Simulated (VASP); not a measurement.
# Al8H in VASP: a series of runs, part 2 of 2

VASP 6.6.1.

## 3. Relaxation of the atoms, PBE

INCAR

```
SYSTEM = Al8H
PREC = Accurate
ENCUT = 520
EDIFF = 1E-6
ISMEAR = 0
SIGMA = 0.1
LREAL = .FALSE.
LASPH = .TRUE.
NELM = 80
ALGO = Normal
ISIF = 2
LWAVE = .FALSE.
LCHARG = .FALSE.
LDIPOL = .TRUE.
IDIPOL = 3
DIPOL = 0.5 0.5 0.415
GGA = PE
IBRION = 2
NSW = 50
EDIFFG = -0.025
```

KPOINTS

```
Automatic mesh
0
G
  9 9 1
  0 0 0
```

POSCAR

```
Al8H
1.0
    2.8543223330      0.0000000000      0.0000000000
   -1.4271611665      2.4719156510      0.0000000000
    0.0000000000      0.0000000000     31.9760593533
Al H
8 1
Selective dynamics
Direct
    0.3333333333      0.6666666667      0.1250935882  F F F
    0.0000000000      0.0000000000      0.1984546650  F F F
    0.6666666667      0.3333333333      0.2718157419  F F F
    0.0000000000      0.0000000000      0.3451768186  F F F
    0.3333333333      0.6666666667      0.4179469871  F F F
    0.0000000000      0.0000000000      0.4916851455  F F F
    0.6666666667      0.3333333333      0.5654358086  F F F
    0.0000000000      0.0000000000      0.6403559340  T T T
    0.8333333333      0.6666666667      0.6777829759  F F T
```

Potentials or basis: VASP PAW PBE potentials, release 64 (Al, H).

Started as:

```bash
$ cat potpaw_PBE.64/Al/POTCAR potpaw_PBE.64/H/POTCAR > POTCAR
$ mpirun -np 1 vasp_std > vasp.out
```

OUTCAR:

```text
SYSTEM = Al8H
   PREC = Accurate
   ENCUT = 520
   EDIFF = 1E-6
   ISMEAR = 0
   LREAL = .FALSE.
   LASPH = .TRUE.
   NELM = 80
   ISIF = 2
   GGA = PE
   IBRION = 2
   NSW = 50
   EDIFFG = -0.025

 ion  position               nearest neighbor table
   1  0.333  0.667  0.125-   2 2.87   2 2.87   2 2.87
   2  0.000  0.000  0.198-   1 2.87   1 2.87   1 2.87   3 2.87   3 2.87   3 2.87
   3  0.667  0.333  0.272-   4 2.87   4 2.87   4 2.87   2 2.87   2 2.87   2 2.87
   4  0.000  0.000  0.345-   5 2.85   5 2.85   5 2.85   3 2.87   3 2.87   3 2.87
   5  0.333  0.667  0.418-   4 2.85   4 2.85   4 2.85   6 2.88   6 2.88   6 2.88
   6  0.000  0.000  0.492-   5 2.88   5 2.88   5 2.88   7 2.88   7 2.88   7 2.88
   7  0.667  0.333  0.565-   6 2.88   6 2.88   6 2.88   8 2.91   8 2.91   8 2.91
   8  0.000  0.000  0.640-   9 1.45   7 2.91   7 2.91   7 2.91
   9  0.833  0.667  0.678-   8 1.45

  LATTYP: Found a hexagonal cell.
 ALAT       =     2.8543223330
 C/A-ratio  =    11.2026798738

  Lattice vectors:

 A1 = (   2.8543223330,   0.0000000000,   0.0000000000)
 A2 = (  -1.4271611665,   2.4719156510,   0.0000000000)
 A3 = (   0.0000000000,   0.0000000000,  31.9760593533)

Analysis of symmetry for initial positions (statically):
=====================================================================
 Subroutine PRICEL returns:
 Original cell was already a primitive cell.

 Routine SETGRP: Setting up the symmetry group for a
 hexagonal supercell.

 Subroutine GETGRP returns: Found  2 space group operations
 (whereof  2 operations were pure point group operations)
 out of a pool of 24 trial point group operations.

The static configuration has the point symmetry C_1h.

Analysis of symmetry for dynamics (positions and initial velocities):
=====================================================================
 Subroutine PRICEL returns:
 Original cell was already a primitive cell.
[... 185 lines left out ...]
  free energy    TOTEN  =       -31.82775212 eV

  energy without entropy =      -31.80439453  energy(sigma->0) =      -31.81607333

------------------------ aborting loop because EDIFF is reached ----------------------------------------

  FORCE on cell =-STRESS in cart. coord.  units (eV):
  Direction    XX          YY          ZZ          XY          YZ          ZX
  --------------------------------------------------------------------------------------
  -------------------------------------------------------------------------------------
  Total       -0.7008434     -0.2323958      3.3975509      0.0000000     -2.0300582      0.0000000
  in kB       -4.9770265     -1.6503545     24.1276458      0.0000000    -14.4164212      0.0000000
  external PRESSURE =       5.8334216 kB  Pullay stress =       0.0000000 kB
[... 110 lines left out ...]
  FREE ENERGIE OF THE ION-ELECTRON SYSTEM (eV)
  ---------------------------------------------------
  free  energy   TOTEN  =       -32.0768960655 eV

  energy  without entropy=      -32.0516900021  energy(sigma->0) =      -32.06429303

[... ionic steps 4 to 8 ...]

--------------------------------------- Ionic step        9  -------------------------------------------

 number of electron      25.0000000 magnetization

------------------------ aborting loop because EDIFF is reached ----------------------------------------
[... 81 lines left out ...]
--------------------------------------- Ionic step       11  -------------------------------------------

 number of electron      25.0000000 magnetization

 dipolmoment           0.000000      0.000000      0.036669 electrons x Angstroem

 Free energy of the ion-electron system (eV)
  ---------------------------------------------------
  ext. energy  EPLUGINS =         0.00000000
  ---------------------------------------------------
  free energy    TOTEN  =       -32.07937493 eV

  energy without entropy =      -32.05501713  energy(sigma->0) =      -32.06719603

 E-fermi :   2.8969     XC(G=0):  -6.6680

 val. band max:        2.8965269097   @ k =  -0.2222  -0.4444   0.0000
 cond. band min:       2.9366646179   @ k =  -0.2222  -0.4444   0.0000
 fundamental gap:      0.0401377081
 Fermi energy:         2.8968836866

 k-point     1 :       0.0000    0.0000    0.0000
  band No.  band energies     occupation
      1      -8.1562      2.00000
      2      -7.8809      2.00000
      3      -7.4754      2.00000
      4      -6.8470      2.00000
      5      -6.0934      2.00000
      6      -5.1613      2.00000
[... 457 lines left out ...]
      4      -1.4842      2.00000
      5      -0.8570      2.00000
      6      -0.1498      2.00000
[... 9 lines left out ...]
     16       2.9852      0.21151
     17       3.3185      0.00000

 [... further k-points ...]

------------------------ aborting loop because EDIFF is reached ----------------------------------------

 vacuum level on the upper side and lower side of the slab       (xc-potential included)         0.362        -0.600

  FORCE on cell =-STRESS in cart. coord.  units (eV):
  Direction    XX          YY          ZZ          XY          YZ          ZX
  --------------------------------------------------------------------------------------
  -------------------------------------------------------------------------------------
  Total       -0.6829846     -1.3902924      0.5402157      0.0000000     -0.3988612      0.0000000
  in kB       -4.8502030     -9.8731361      3.8363319      0.0000000     -2.8325057      0.0000000
  external PRESSURE =      -3.6290024 kB  Pullay stress =       0.0000000 kB
[... 24 lines left out ...]
  FREE ENERGIE OF THE ION-ELECTRON SYSTEM (eV)
  ---------------------------------------------------
  free  energy   TOTEN  =       -32.0793749265 eV

  energy  without entropy=      -32.0550171278  energy(sigma->0) =      -32.06719603

 reached required accuracy - stopping structural energy minimisation

 vacuum level on the upper side and lower side of the slab         7.812         6.832
```

Wall time 29 min (1 thread of Intel Xeon 8259CL, shared host); peak memory 0.42 GiB.

What came out:

- Free energy: -32.0794 eV
- Energy gained by relaxing: 28.0 meV/atom
- Ionic steps: 11

Step by step:
| step | energy change (eV) | largest force on free atoms (eV/Å) | pressure (GPa) |
| --- | --- | --- | --- |
| 1 | 0.0000 | 2.9687 | 0.58 |
| 2 | -0.2348 | 0.5736 | -0.34 |
| 3 | -0.2491 | 0.0525 | -0.21 |
| 4 | -0.2492 | 0.0753 | -0.22 |
| 5 | -0.2494 | 0.0710 | -0.22 |
| 6 | -0.2500 | 0.0573 | -0.24 |
| 7 | -0.2509 | 0.0339 | -0.28 |
| 8 | -0.2516 | 0.0357 | -0.36 |
| 9 | -0.2516 | 0.0323 | -0.35 |
| 10 | -0.2515 | 0.0622 | -0.38 |
| 11 | -0.2516 | 0.0179 | -0.36 |

Final structure:
```
Al H
1.0
     2.85432    0.00000    0.00000
    -1.42716    2.47192    0.00000
     0.00000    0.00000   31.97606
Al H
8 1
Direct
  0.33333 0.66667 0.12509
  0.00000 0.00000 0.19845
  0.66667 0.33333 0.27182
  0.00000 0.00000 0.34518
  0.33333 0.66667 0.41795
  0.00000 0.00000 0.49169
  0.66667 0.33333 0.56544
  0.01923 0.03847 0.63883
  0.83333 0.66667 0.68179
```

Caveat: the highest band isn't always empty, so the run may have too few bands.

A second look at the settings:

There is a warning in the output of one of the VASP runs behind these results (Al8H, PBE, 9×9×1 mesh):

```
Your highest band is occupied at some k-points! Unless you are
performing a calculation for an insulator or semiconductor, without
unoccupied bands, you have included TOO FEW BANDS!! Please increase
the parameter NBANDS in file INCAR to ensure that the highest band
is unoccupied at all k-points. It is always recommended to include
a few unoccupied bands to accelerate the convergence of
molecular-dynamics runs (even for insulators or semiconductors),
since the presence of unoccupied bands improves wavefunction
prediction and helps to suppress 'band-crossings'.
```

With 17 bands the highest one wasn't always empty. A run without an empty band can't tell whether further states should be occupied, and if they should, its results are off.

The run was repeated with this line in the INCAR, all else as before:

```
NBANDS = 24
```

The warning no longer appears.

|  | first run | second run |
| --- | --- | --- |
| energy per atom, σ → 0 (eV) | -3.5630 | -3.5630 |
| pressure (GPa) | -0.36 | -0.36 |

Here the values hardly move, which could only be known by checking.

Both runs used VASP 6.6.1, the later one in a build with local bug fixes. The second took 19 min on one core of an Intel Xeon Platinum 8259CL, on a shared host.
